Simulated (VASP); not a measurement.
Crystal: C2N.

```
CELL_PARAMETERS angstrom
6.18761 0.00000 0.00000
-3.09381 5.35863 0.00000
0.00000 0.00000 2.49713
ATOMIC_POSITIONS crystal
C 0.66667 0.33333 0.25000
C 0.33333 0.66667 0.75000
C 0.00000 0.00000 0.00000
C 0.00000 0.00000 0.50000
N 0.66667 0.33333 0.75000
N 0.33333 0.66667 0.25000
```

The cell was generated, and may not be a known phase.

| Quantity | Value |
| --- | --- |
| Program | VASP 6.6.1 |
| Task | relaxation of cell and atoms |
| Functional | PBE |
| Potentials or basis | VASP PAW PBE potentials, release 64 (C, N) |
| Cutoff | 600 eV |
| k mesh | 6 × 6 × 14 |
| Occupations | gaussian, width 0.1 eV |
| Spin | no spin polarisation |

At the start: pressure -0.4 GPa; volume 13.80 Å³/atom.

Problem. Where does the relaxation end?

Solution. Over 11 steps the energy falls by 2.5 meV/atom and the volume is 15.47 Å³/atom (+12.1 %); space group P6_3/mmc (No. 194, to 0.1 Å) before and after.

Step by step:
```csv
step,energy change (eV),largest force (eV/Å),pressure (GPa),volume (Å³)
1,0.0000,0.0000,-0.37,82.80
2,0.0225,0.0000,4.43,82.41
3,-0.0010,0.0000,0.44,82.73
4,-0.0021,0.0000,0.41,83.08
5,-0.0051,0.0000,0.37,84.13
6,-0.0097,0.0000,0.28,86.25
7,-0.0144,0.0000,0.14,90.56
8,-0.0149,0.0000,0.09,92.47
9,-0.0149,0.0000,0.07,92.81
10,-0.0027,0.0000,-2.50,93.35
11,-0.0149,0.0000,0.00,92.82
```

Final structure:
```yaml
crystal:
  lattice:
    - [6.55525, 0.00000, 0.00000]
    - [-3.27762, 5.67701, 0.00000]
    - [0.00000, 0.00000, 2.49428]
  atoms:
    - { symbol: C, position: [0.66667, 0.33333, 0.25000] }
    - { symbol: C, position: [0.33333, 0.66667, 0.75000] }
    - { symbol: C, position: [0.00000, 0.00000, 0.00000] }
    - { symbol: C, position: [0.00000, 0.00000, 0.50000] }
    - { symbol: N, position: [0.66667, 0.33333, 0.75000] }
    - { symbol: N, position: [0.33333, 0.66667, 0.25000] }
```

Caveat: the highest band isn't always empty, so the run may have too few bands.

Run time: the PBE cell relaxation behind this (6 atoms in its input) took 5.4 min (wall time) on one MPI rank of AMD EPYC 9R45 (Zen 5). Launch command: `mpirun -np 1 vasp_std > vasp.out`. The host was shared, so the time is rough.

A closer look at the VASP input:

There is a warning in the output of the VASP run above:

```
Your highest band is occupied at some k-points! Unless you are
performing a calculation for an insulator or semiconductor, without
unoccupied bands, you have included TOO FEW BANDS!! Please increase
the parameter NBANDS in file INCAR to ensure that the highest band
is unoccupied at all k-points. It is always recommended to include
a few unoccupied bands to accelerate the convergence of
molecular-dynamics runs (even for insulators or semiconductors),
since the presence of unoccupied bands improves wavefunction
prediction and helps to suppress 'band-crossings'.
```

With 17 bands the highest one wasn't always empty. A run without an empty band can't tell whether further states should be occupied, and if they should, its results are off.

So the calculation was run again with this line in the INCAR, and nothing else changed:

```
NBANDS = 24
```

The warning no longer appears.

|  | first run | second run |
| --- | --- | --- |
| energy per atom, σ → 0 (eV) | -7.9332 | -7.9374 |
| relaxed volume per atom (Å³) | 15.47 | 15.47 |
| relaxed length of the first cell vector (Å) | 6.555 | 6.556 |
| relaxed length of the third cell vector (Å) | 2.494 | 2.493 |

With the change the energy per atom falls by 0.0042 eV. As far as this setting goes, the second run's values are the better ones. But the second run ends far from its input cell, whose plane waves it kept, so it should be relaxed again from there. The other settings and the input cell are as before, and weren't tested.

Both runs used VASP 6.6.1, the later one in a build with local bug fixes that don't change this comparison. The second took 9.7 min on one core of an Intel Xeon Platinum 8259CL, on a shared host.
